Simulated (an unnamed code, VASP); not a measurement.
# Te2Mo in two plane-wave programs

Wanted: the spread between two codes on one cell, functional and k mesh. The cell is taken from a series of runs on this material, whose earlier steps may have relaxed, scaled, displaced or heated it; both programs get it as it stands.

Method: plane waves, with VASP 6.6.1 beside it; PBEsol, in the unnamed code.

## Step 1: The structure

The cell holds 3 atoms: 1 Mo and 2 Te. Its edges and angles: a = 3.491 Å, b = 3.517 Å, c = 31.000 Å, α = 90.0°, β = 90.0°, γ = 119.8°. Vacuum lies along c.

As a file:

```xyz
3
Lattice="3.4910 0.0000 0.0000 -1.7455 3.0535 0.0000 0.0000 0.0000 31.0000" Properties=species:S:1:pos:R:3
Mo    0.0000    2.0389   10.0000
Te    1.7455    1.0162   11.7966
Te    1.7455    1.0162    8.2034
```

## Step 2: VASP: zone-centre phonons, PBEsol, pair 1

Second derivatives magnify differences that forces hide, and they need a tight electronic threshold.

Lines of VASP's logs that name or quote its potential files are left out.

INCAR

```
SYSTEM = Te2Mo
PREC = Accurate
ENCUT = 500
EDIFF = 1E-08
NELM = 120
ISMEAR = 0
SIGMA = 0.01
LREAL = .FALSE.
ALGO = Normal
GGA = PS
NBANDS = 19
LASPH = .TRUE.
LORBIT = 11
LWAVE = .FALSE.
LCHARG = .FALSE.
ISIF = 2
LDIPOL = .TRUE.
IDIPOL = 3
DIPOL = 0.5 0.5 0.323
LVHAR = .TRUE.
IBRION = 8
GGA_COMPAT = .FALSE.
EFERMI = MIDGAP
NELMDL = -8
KPAR = 2
```

POSCAR

```
Te2Mo
1.0
    3.4909760873      0.0000000000      0.0000000000
   -1.7454880436      3.0535067154      0.0000000000
    0.0000000000      0.0000000000     31.0000000000
Mo Te
1 2
Direct
    0.3338610845      0.6677221690      0.3225806452
    0.6664027911      0.3328055821      0.3805370261
    0.6664027911      0.3328055821      0.2646242643
```

KPOINTS

```
Automatic mesh
0
Gamma
9 9 1
0 0 0
```

The projector-augmented-wave data sets are Mo_sv and Te (PBE family, release 64).

Launch:

```
mpirun -np 2 vasp_std
```

Numbers of over 12 decimals in the logs are rounded to 6 here.

Log:

```text
[banner, memory and clock lines left out]
running    2 mpi-ranks, on    1 nodes
 distrk:  each k-point on    1 cores,    2 groups
 distr:  one band on    1 cores,    1 groups

 POSCAR found type information on POSCAR MoTe
 POSCAR found :  2 types and       3 ions
|                                                                             |
|               ----> ADVICE to this user running VASP <----                  |
|                                                                             |
|     You enforced a specific xc type in the INCAR file but a different       |
|     [... a line on the potential file left out ...]
|     I HOPE YOU KNOW WHAT YOU ARE DOING!                                     |
|                                                                             |

 LDA part: xc-table for (Slater+PW92), standard interpolation
 POSCAR, INCAR and KPOINTS ok, starting setup
 FFT: planning ... GRIDC
 FFT: planning ... GRID_SOFT
 FFT: planning ... GRID
 WAVECAR not read
 entering main loop
       N       E                     dE             d eps       ncg     rms          rms(c)
DAV:   1     0.130146388601E+03    0.13015E+03   -0.11875E+04  1350   0.958E+02
DAV:   2    -0.951322714158E+01   -0.13966E+03   -0.13698E+03  1345   0.190E+02
DAV:   3    -0.201613013195E+02   -0.10648E+02   -0.10372E+02  1336   0.462E+01
DAV:   4    -0.203770199676E+02   -0.21572E+00   -0.21521E+00  1348   0.679E+00
DAV:   5    -0.203795781309E+02   -0.25582E-02   -0.25578E-02  1324   0.838E-01
DAV:   6    -0.203796278121E+02   -0.49681E-04   -0.49681E-04  1366   0.961E-02
DAV:   7    -0.203796284389E+02   -0.62683E-06   -0.62654E-06  1333   0.116E-02
DAV:   8    -0.203796284575E+02   -0.18556E-07   -0.18231E-07  1404   0.144E-03    0.163E+01
DAV:   9    -0.199037993951E+02    0.47583E+00   -0.45722E+00   987   0.125E+01    0.624E+00
DAV:  10    -0.198831295362E+02    0.20670E-01   -0.46070E+00   986   0.103E+01    0.465E+00
DAV:  11    -0.196148265243E+02    0.26830E+00   -0.12996E+00   995   0.594E+00    0.148E+00
DAV:  12    -0.196174182740E+02   -0.25917E-02   -0.10621E-01  1193   0.175E+00    0.910E-01
DAV:  13    -0.196104513978E+02    0.69669E-02   -0.34430E-02  1056   0.108E+00    0.213E-01
DAV:  14    -0.196104012030E+02    0.50195E-04   -0.12581E-03  1172   0.216E-01    0.969E-02
[...]
DAV:  24    -0.196112877323E+02   -0.28866E-05   -0.61109E-08  1020   0.796E-04    0.397E-04
DAV:  25    -0.196112891194E+02   -0.13870E-05   -0.10842E-08   931   0.304E-04    0.168E-04
DAV:  26    -0.196112901018E+02   -0.98242E-06   -0.82398E-09   885   0.229E-04    0.224E-04
DAV:  27    -0.196112903010E+02   -0.19922E-06    0.20878E-09   862   0.140E-04    0.206E-04
DAV:  28    -0.196112904512E+02   -0.15016E-06    0.18012E-09   746   0.170E-04    0.541E-05
DAV:  29    -0.196112904678E+02   -0.16626E-07    0.30032E-09   672   0.384E-05    0.500E-05
DAV:  30    -0.196112904805E+02   -0.12696E-07    0.30396E-09   627   0.239E-05    0.861E-06
DAV:  31    -0.196112904819E+02   -0.14138E-08    0.31084E-09   595   0.938E-06
   1 F= -.19611290E+02 E0= -.19611290E+02  d E =0.000000E+00
 Linear response reoptimize wavefunctions to high precision
DAV:   1    -0.196112904830E+02   -0.11337E-08    0.31027E-09   603   0.104E-05
DAV:   2    -0.196112904830E+02    0.25466E-10    0.31147E-09   616   0.305E-06
DAV:   3    -0.196112904830E+02    0.43656E-10    0.31093E-09   592   0.135E-06
 Linear response DOF=           6
 Linear response progress:
  Degree of freedom:   1/  6
       N       E                     dE             d eps       ncg     rms          rms(c)
RMM:   1    -0.779418988216E+00   -0.77942E+00    0.42382E+00  1674   0.208E+01
RMM:   2    -0.577787765931E+00    0.20163E+00   -0.30743E-01  2362   0.367E+00    0.130E-01
RMM:   3    -0.578020970067E+00   -0.23320E-03   -0.67036E-03  2969   0.520E-01    0.668E-02
RMM:   4    -0.577326664251E+00    0.69431E-03   -0.52212E-04  3357   0.141E-01    0.271E-02
RMM:   5    -0.577147562218E+00    0.17910E-03   -0.76695E-05  3455   0.438E-02    0.482E-03
[...]
RMM:   1    -0.780985000598E+00   -0.78099E+00    0.42153E+00  1032   0.208E+01
RMM:   2    -0.579226618123E+00    0.20176E+00   -0.30613E-01  1445   0.366E+00    0.129E-01
RMM:   3    -0.579458459819E+00   -0.23184E-03   -0.63985E-03  1790   0.511E-01    0.664E-02
[... 3 lines left out ...]
RMM:   7    -0.578668235801E+00   -0.30142E-04   -0.44752E-06  1844   0.823E-03    0.155E-03
RMM:   8    -0.578683746254E+00   -0.15510E-04   -0.22755E-06  2023   0.355E-03    0.573E-04
RMM:   9    -0.578677242923E+00    0.65033E-05   -0.56957E-07  2019   0.175E-03    0.112E-04
RMM:  10    -0.578678525508E+00   -0.12826E-05   -0.29037E-07  2094   0.731E-04    0.941E-05
RMM:  11    -0.578679355651E+00   -0.83014E-06   -0.75085E-08  2017   0.393E-04    0.714E-05
RMM:  12    -0.578679739834E+00   -0.38418E-06   -0.11513E-07  2033   0.216E-04    0.187E-05
RMM:  13    -0.578679729285E+00    0.10549E-07   -0.13337E-07  2143   0.122E-04    0.651E-06
RMM:  14    -0.578679805162E+00   -0.75876E-07   -0.21738E-08  2167   0.756E-05    0.631E-06
[...]
RMM:   8    -0.694286798469E+00   -0.12300E-04    0.16283E-05  1664   0.133E-02    0.575E-03
RMM:   9    -0.694497863828E+00   -0.21107E-03   -0.50002E-05  1655   0.115E-02    0.410E-03
RMM:  10    -0.694525250032E+00   -0.27386E-04    0.34400E-06  1847   0.421E-03    0.203E-03
RMM:  11    -0.694540070681E+00   -0.14821E-04   -0.48811E-06  1714   0.241E-03    0.110E-03
RMM:  12    -0.694578889224E+00   -0.38819E-04    0.29780E-06  1676   0.360E-03    0.112E-03
RMM:  13    -0.694584272662E+00   -0.53834E-05   -0.27729E-06  1770   0.130E-03    0.109E-03
RMM:  14    -0.694593879961E+00   -0.96073E-05    0.23442E-06  1773   0.167E-03    0.196E-04
[...]
RMM:  20    -0.694577476423E+00    0.24773E-06    0.18177E-07  1786   0.363E-05    0.266E-06
RMM:  21    -0.694577445419E+00    0.31004E-07   -0.11586E-07  1805   0.230E-05    0.293E-06
RMM:  22    -0.694577587150E+00   -0.14173E-06   -0.82838E-09  1722   0.185E-05    0.171E-06
RMM:  23    -0.694577690816E+00   -0.10367E-06   -0.19429E-08  1745   0.146E-05    0.168E-06
RMM:  24    -0.694577854476E+00   -0.16366E-06    0.68571E-09  1639   0.141E-05    0.115E-06
RMM:  25    -0.694577928001E+00   -0.73525E-07    0.18245E-08  1533   0.134E-05    0.406E-07
RMM:  26    -0.694577956273E+00   -0.28272E-07    0.17020E-08  1312   0.129E-05    0.327E-07
RMM:  27    -0.694577962560E+00   -0.62870E-08    0.12764E-08  1186   0.125E-05    0.139E-07
 first order change of Fermi-energy  -0.64722E-01
 force on displaced ion       1 direction 3 :   0.000   0.002 -48.826
 Linear response progress:
  Degree of freedom:   4/  6
       N       E                     dE             d eps       ncg     rms          rms(c)
RMM:   1    -0.403363234710E-01   -0.40336E-01   -0.83493E-03  3850   0.948E-01
RMM:   2    -0.369294318833E-01    0.34069E-02   -0.40867E-03  2654   0.305E-01    0.753E-02
RMM:   3    -0.369772915141E-01   -0.47860E-04   -0.26424E-04  2675   0.765E-02    0.431E-02
RMM:   4    -0.369792041280E-01   -0.19126E-05   -0.17826E-05  2737   0.235E-02    0.261E-02
RMM:   5    -0.369856892078E-01   -0.64851E-05   -0.61050E-06  2602   0.161E-02    0.294E-03
RMM:   6    -0.369785836313E-01    0.71056E-05   -0.46782E-07  2827   0.406E-03    0.815E-04
RMM:   7    -0.369763536275E-01    0.22300E-05    0.73064E-08  2870   0.116E-03    0.652E-04
RMM:   8    -0.369759904194E-01    0.36321E-06   -0.13679E-07  2682   0.332E-04    0.400E-04
RMM:   9    -0.369756929892E-01    0.29743E-06    0.49500E-08  2602   0.200E-04    0.447E-05
RMM:  10    -0.369757335201E-01   -0.40531E-07    0.33229E-09  2974   0.633E-05    0.257E-05
RMM:  11    -0.369757245729E-01    0.89472E-08    0.14031E-09  2809   0.219E-05    0.841E-06
 first order change of Fermi-energy  -0.20541E-03
 force on displaced ion       2 direction 1 :  -6.911  -0.003   0.001
 Linear response progress:
  Degree of freedom:   5/  6
       N       E                     dE             d eps       ncg     rms          rms(c)
RMM:   1    -0.406476923548E-01   -0.40648E-01   -0.77216E-03  2331   0.950E-01
RMM:   2    -0.372268539312E-01    0.34208E-02   -0.42371E-03  1622   0.306E-01    0.753E-02
RMM:   3    -0.372666393935E-01   -0.39785E-04   -0.25327E-04  1614   0.771E-02    0.434E-02
RMM:   4    -0.372689901529E-01   -0.23508E-05   -0.57355E-06  1661   0.237E-02    0.264E-02
RMM:   5    -0.372774709130E-01   -0.84808E-05   -0.35506E-06  1591   0.164E-02    0.397E-03
RMM:   6    -0.372740562227E-01    0.34147E-05    0.41205E-06  1579   0.515E-03    0.211E-03
RMM:   7    -0.372689644145E-01    0.50918E-05   -0.12681E-06  1634   0.244E-03    0.538E-04
RMM:   8    -0.372679178498E-01    0.10466E-05   -0.15163E-07  1765   0.601E-04    0.488E-04
RMM:   9    -0.372676511146E-01    0.26674E-06    0.68606E-08  1715   0.219E-04    0.463E-05
RMM:  10    -0.372675364361E-01    0.11468E-06   -0.20917E-08  1740   0.546E-05    0.119E-05
RMM:  11    -0.372675047630E-01    0.31673E-07    0.27697E-09  1702   0.210E-05    0.540E-06
RMM:  12    -0.372674979412E-01    0.68219E-08   -0.15294E-09  1757   0.107E-05    0.302E-06
 first order change of Fermi-energy  -0.58875E-02
 force on displaced ion       2 direction 2 :  -0.000  -6.865   0.096
 Linear response progress:
  Degree of freedom:   6/  6
       N       E                     dE             d eps       ncg     rms          rms(c)
RMM:   1    -0.117914254973E+00   -0.11791E+00   -0.20676E-02  2459   0.166E+00
RMM:   2    -0.856924142493E-01    0.32222E-01   -0.13327E-02  1637   0.553E-01    0.328E-01
RMM:   3    -0.808410391132E-01    0.48514E-02   -0.21118E-02  1615   0.437E-01    0.230E-01
RMM:   4    -0.791094255365E-01    0.17316E-02   -0.12327E-03  1475   0.161E-01    0.112E-01
RMM:   5    -0.791202573213E-01   -0.10832E-04   -0.20505E-04  1510   0.726E-02    0.904E-02
RMM:   6    -0.791986543266E-01   -0.78397E-04   -0.12420E-04  1491   0.604E-02    0.391E-02
RMM:   7    -0.792847251666E-01   -0.86071E-04   -0.25877E-05  1524   0.265E-02    0.136E-02
RMM:   8    -0.793718235007E-01   -0.87098E-04   -0.64093E-06  1696   0.111E-02    0.247E-03
RMM:   9    -0.794144721442E-01   -0.42649E-04   -0.95362E-07  1603   0.332E-03    0.145E-03
RMM:  10    -0.794535206920E-01   -0.39049E-04   -0.89828E-07  1542   0.277E-03    0.829E-04
RMM:  11    -0.794745530911E-01   -0.21032E-04   -0.53758E-07  1579   0.172E-03    0.585E-04
RMM:  12    -0.794987877156E-01   -0.24235E-04   -0.58222E-07  1631   0.150E-03    0.294E-04
RMM:  13    -0.794996462647E-01   -0.85855E-06   -0.14580E-07  1694   0.966E-04    0.196E-04
RMM:  14    -0.795017703274E-01   -0.21241E-05    0.38745E-09  1727   0.593E-04    0.188E-04
[...]
RMM:  19    -0.794973576528E-01    0.17619E-06    0.92942E-09  1690   0.262E-05    0.106E-05
RMM:  20    -0.794972178434E-01    0.13981E-06   -0.23415E-08  1689   0.235E-05    0.498E-06
RMM:  21    -0.794972371398E-01   -0.19296E-07   -0.25985E-08  1514   0.117E-05    0.370E-06
RMM:  22    -0.794972927046E-01   -0.55565E-07   -0.90311E-09  1549   0.107E-05    0.139E-06
RMM:  23    -0.794973234283E-01   -0.30724E-07   -0.12682E-08  1316   0.779E-06    0.824E-07
RMM:  24    -0.794973850682E-01   -0.61640E-07   -0.13586E-08  1469   0.833E-06    0.682E-07
RMM:  25    -0.794974001180E-01   -0.15050E-07   -0.12359E-08  1048   0.708E-06    0.279E-07
RMM:  26    -0.794974089314E-01   -0.88134E-08   -0.11952E-08  1116   0.724E-06    0.340E-07
 first order change of Fermi-energy   0.12064E+01
 force on displaced ion       2 direction 3 :   0.000   0.096  -7.039
 Linear response finished
```

Parts of OUTCAR (step 2):

```text
ion  position               nearest neighbor table
   1  0.334  0.668  0.323-   2 2.71   3 2.71   2 2.71   3 2.71   2 2.71   3 2.71
   2  0.666  0.333  0.381-   1 2.71   1 2.71   1 2.71   3 3.59
   3  0.666  0.333  0.265-   1 2.71   1 2.71   1 2.71   2 3.59

  LATTYP: Found a base centered orthorhombic cell.
 ALAT       =     3.4909760873
 B/A-ratio  =     1.7493713157
 C/A-ratio  =     8.8800379105

 Subroutine GETGRP returns: Found  4 space group operations
 (whereof  2 operations were pure point group operations)

The static configuration has the point symmetry C_1h.
 The point group associated with its full space group is C_2v.

 Found     25 irreducible k-points:

   k-points           NKPTS =     25   k-points in BZ     NKDIM =     25   number of bands    NBANDS=     19

   dimension x,y,z NGX =    28 NGY =   28 NGZ =  240
   dimension x,y,z NGXF=    56 NGYF=   56 NGZF=  480

   ENCUT  =  500.0 eV  36.75 Ry    6.06 a.u.   6.36  6.41 56.52*2*pi/ulx,y,z

   NELECT =      26.0000    total number of electrons

 k-points in reciprocal lattice and weights: Automatic mesh
   0.00000000  0.00000000  0.00000000       0.012
   0.11111111  0.00000000  0.00000000       0.049
   0.22222222  0.00000000  0.00000000       0.049
   0.33333333  0.00000000  0.00000000       0.049
   0.44444444  0.00000000  0.00000000       0.049
   0.00000000  0.11111111  0.00000000       0.025
   0.11111111  0.11111111  0.00000000       0.049
   0.22222222  0.11111111  0.00000000       0.049
   0.33333333  0.11111111  0.00000000       0.049
[...]
0.00000000  0.44444444  0.00000000       0.025
   0.11111111  0.44444444  0.00000000       0.025

 dipolmoment           0.000000      0.000000      0.000000 electrons x Angstroem

 average (electrostatic) potential at core
       1 -83.1672       2 -95.8850       3 -95.8850

  Total       -0.0784550     -0.5407571      0.1016311     -0.0000000      0.0000000      0.0000000
  in kB       -0.3803851     -2.6218349      0.4927536     -0.0000000      0.0000000      0.0000000
  external PRESSURE =      -0.8364888 kB  Pullay stress =       0.0000000 kB

  energy-cutoff  :      500.00
  volume of cell :      330.45
      direct lattice vectors                 reciprocal lattice vectors
     3.490976087  0.000000000  0.000000000     0.286452836  0.163746160  0.000000000
    -1.745488044  3.053506715  0.000000000     0.000000000  0.327492321  0.000000000
     0.000000000  0.000000000 31.000000000     0.000000000  0.000000000  0.032258065

 POSITION                                       TOTAL-FORCE (eV/Angst)
 -----------------------------------------------------------------------------------
      0.00000      2.03889     10.00000         0.000000      0.000454      0.000000
      1.74549      1.01622     11.79665        -0.000000     -0.000227      0.030654
      1.74549      1.01622      8.20335        -0.000000     -0.000227     -0.030654
 -----------------------------------------------------------------------------------
    total drift:                                0.000000     -0.000004      0.000018

 Eigenvectors and eigenvalues of the dynamical matrix
 ----------------------------------------------------

   1 f  =   11.620411 THz    73.013199 2PiTHz  387.615204 cm-1    48.058139 meV
             X         Y         Z           dx          dy          dz
      0.000000  2.038894 10.000000    -0.000000   -0.000000    0.962801
      1.745488  1.016224 11.796648     0.000000    0.002170   -0.191056
      1.745488  1.016224  8.203352    -0.000000   -0.002170   -0.191056

   2 f  =    7.139622 THz    44.859567 2PiTHz  238.152147 cm-1    29.527090 meV
             X         Y         Z           dx          dy          dz
      0.000000  2.038894 10.000000     0.852499    0.000000    0.000000
      1.745488  1.016224 11.796648    -0.369625   -0.000000    0.000000
      1.745488  1.016224  8.203352    -0.369625   -0.000000   -0.000000

   3 f  =    7.110592 THz    44.677166 2PiTHz  237.183812 cm-1    29.407032 meV
             X         Y         Z           dx          dy          dz
      0.000000  2.038894 10.000000     0.000000   -0.852559    0.000000
      1.745488  1.016224 11.796648    -0.000000    0.369426   -0.009774
      1.745488  1.016224  8.203352    -0.000000    0.369426    0.009774

   4 f  =    5.213261 THz    32.755886 2PiTHz  173.895673 cm-1    21.560306 meV
             X         Y         Z           dx          dy          dz
      0.000000  2.038894 10.000000    -0.000000    0.011672    0.000000
      1.745488  1.016224 11.796648     0.000000   -0.005238   -0.707039
      1.745488  1.016224  8.203352     0.000000   -0.005238    0.707039

   5 f  =    3.541804 THz    22.253809 2PiTHz  118.141853 cm-1    14.647716 meV
             X         Y         Z           dx          dy          dz
      0.000000  2.038894 10.000000    -0.000000    0.000000    0.000000
      1.745488  1.016224 11.796648    -0.707107   -0.000000    0.000000
      1.745488  1.016224  8.203352     0.707107    0.000000    0.000000

   6 f  =    3.534715 THz    22.209270 2PiTHz  117.905402 cm-1    14.618400 meV
             X         Y         Z           dx          dy          dz
      0.000000  2.038894 10.000000     0.000000   -0.000000    0.004178
      1.745488  1.016224 11.796648     0.000000   -0.707096    0.002496
      1.745488  1.016224  8.203352    -0.000000    0.707096    0.002496

   7 f/i=    0.000165 THz     0.001034 2PiTHz    0.005489 cm-1     0.000681 meV
             X         Y         Z           dx          dy          dz
      0.000000  2.038894 10.000000     0.522728    0.000000   -0.000000
      1.745488  1.016224 11.796648     0.602808    0.000000   -0.000000
      1.745488  1.016224  8.203352     0.602808    0.000000    0.000000

   8 f/i=    0.002082 THz     0.013084 2PiTHz    0.069459 cm-1     0.008612 meV
             X         Y         Z           dx          dy          dz
      0.000000  2.038894 10.000000     0.000000   -0.522500   -0.000000
      1.745488  1.016224 11.796648     0.000000   -0.602907    0.000154
      1.745488  1.016224  8.203352     0.000000   -0.602907   -0.000154

   9 f/i=    3.296701 THz    20.713785 2PiTHz  109.966117 cm-1    13.634055 meV
             X         Y         Z           dx          dy          dz
      0.000000  2.038894 10.000000    -0.000000    0.000000   -0.270180
      1.745488  1.016224 11.796648    -0.000000   -0.003202   -0.680802
      1.745488  1.016224  8.203352     0.000000    0.003202   -0.680802

 ELASTIC MODULI CONTR FROM IONIC RELAXATION (kBar)
 Direction    XX          YY          ZZ          XY          YZ          ZX
 --------------------------------------------------------------------------------
 XX         -73.1146    -45.5059   -160.2959     -0.0000     -0.0000     -0.0000
 YY         -45.5059    -74.7372   -163.0717     -0.0000      0.0000     -0.0000
 ZZ        -160.2959   -163.0717   -437.7728     -0.0000      0.0000     -0.0000
 XY          -0.0000     -0.0000     -0.0000    -14.0345      0.0000      0.0000
 YZ           0.0000      0.0000      0.0000      0.0000   -218.0249     -0.0000
 ZX          -0.0000     -0.0000     -0.0000      0.0000     -0.0000   -167.3558
 --------------------------------------------------------------------------------

 vacuum level on the upper side and lower side of the slab         2.904         2.904
```

This run has no spin polarisation, so a moment on Mo, if there is one, isn't seen. The gap is read on the k-mesh alone, so it is an upper bound where the band edges lie off the mesh. Energies printed during the response cycles are not total energies of the cell. The PAW data sets were made with PBE, which is usual practice but a small mismatch for other functionals.

## A fault in the set-up: the dipole correction in a response run

The input of VASP's phonon run in step 2 combines linear response (IBRION = 8) with the dipole correction (LDIPOL). VASP doesn't warn of that, but in this version the combination can spoil the modes that move atoms along the normal. The modes show it: a free slab can be moved in any direction at no cost, so three of them must be zero, yet only two lie within 10 cm⁻¹ of zero.

The rerun leaves the dipole correction out. Changes to INCAR:

```diff
-LDIPOL = .TRUE.
-IDIPOL = 3
-DIPOL = 0.5 0.5 0.323
-LVHAR = .TRUE.
-KPAR = 2
+KPAR = 4
```

KPAR shares the k points among the ranks. The runs side by side:

| run | LDIPOL |
| --- | --- |
| first run | on |
| rerun | off |
| finite displacements | on |

The modes in cm⁻¹, with imaginary ones negative and each column sorted, so that a row need not be the same vibration throughout:

| no. | first run | rerun | finite displacements |
| --- | --- | --- | --- |
| 1 | -110.0 | -0.1 | 0.0 |
| 2 | -0.1 | 0.0 | 0.0 |
| 3 | 0.0 | 0.0 | 0.0 |
| 4 | 117.9 | 117.9 | 117.9 |
| 5 | 118.1 | 118.1 | 118.1 |
| 6 | 173.9 | 173.9 | 173.9 |
| 7 | 237.2 | 237.2 | 237.1 |
| 8 | 238.2 | 238.2 | 238.1 |
| 9 | 387.6 | 295.5 | 295.6 |

Finite displacements (IBRION = 6) are an independent check, and do work with the dipole correction. Row by row, the rerun and that check differ by at most 0.1 cm⁻¹. The first run was on 2 MPI ranks of Intel Xeon 6975P-C (Granite Rapids), shared host. The new runs used another build of VASP 6.6.1, on 4 MPI ranks of AMD EPYC (Zen 5) in a virtual machine, shared host.

Row by row, the first run and the rerun differ most at no. 1 (-110.0 against -0.1 cm⁻¹) and no. 9 (387.6 against 295.5 cm⁻¹). The new values replace the first ones. The other numbers above are still those of the first settings.

(Part 1 of 3 ends here.)

[Lines on the potential files, build, host, timing and source positions are cut from VASP's logs without a mark.]

[Logs are printed without paths, hosts, clocks, repeated set-up lines and the standing remarks that a program may print on its own settings, such as how far it seeks lower states.]

[Hosts, paths, dates, database ids (printed as entryN), source tags and the programs' standing remarks are cut or masked in the printed files.]

[VASP runs that did not converge can be left out without a line of their own.]
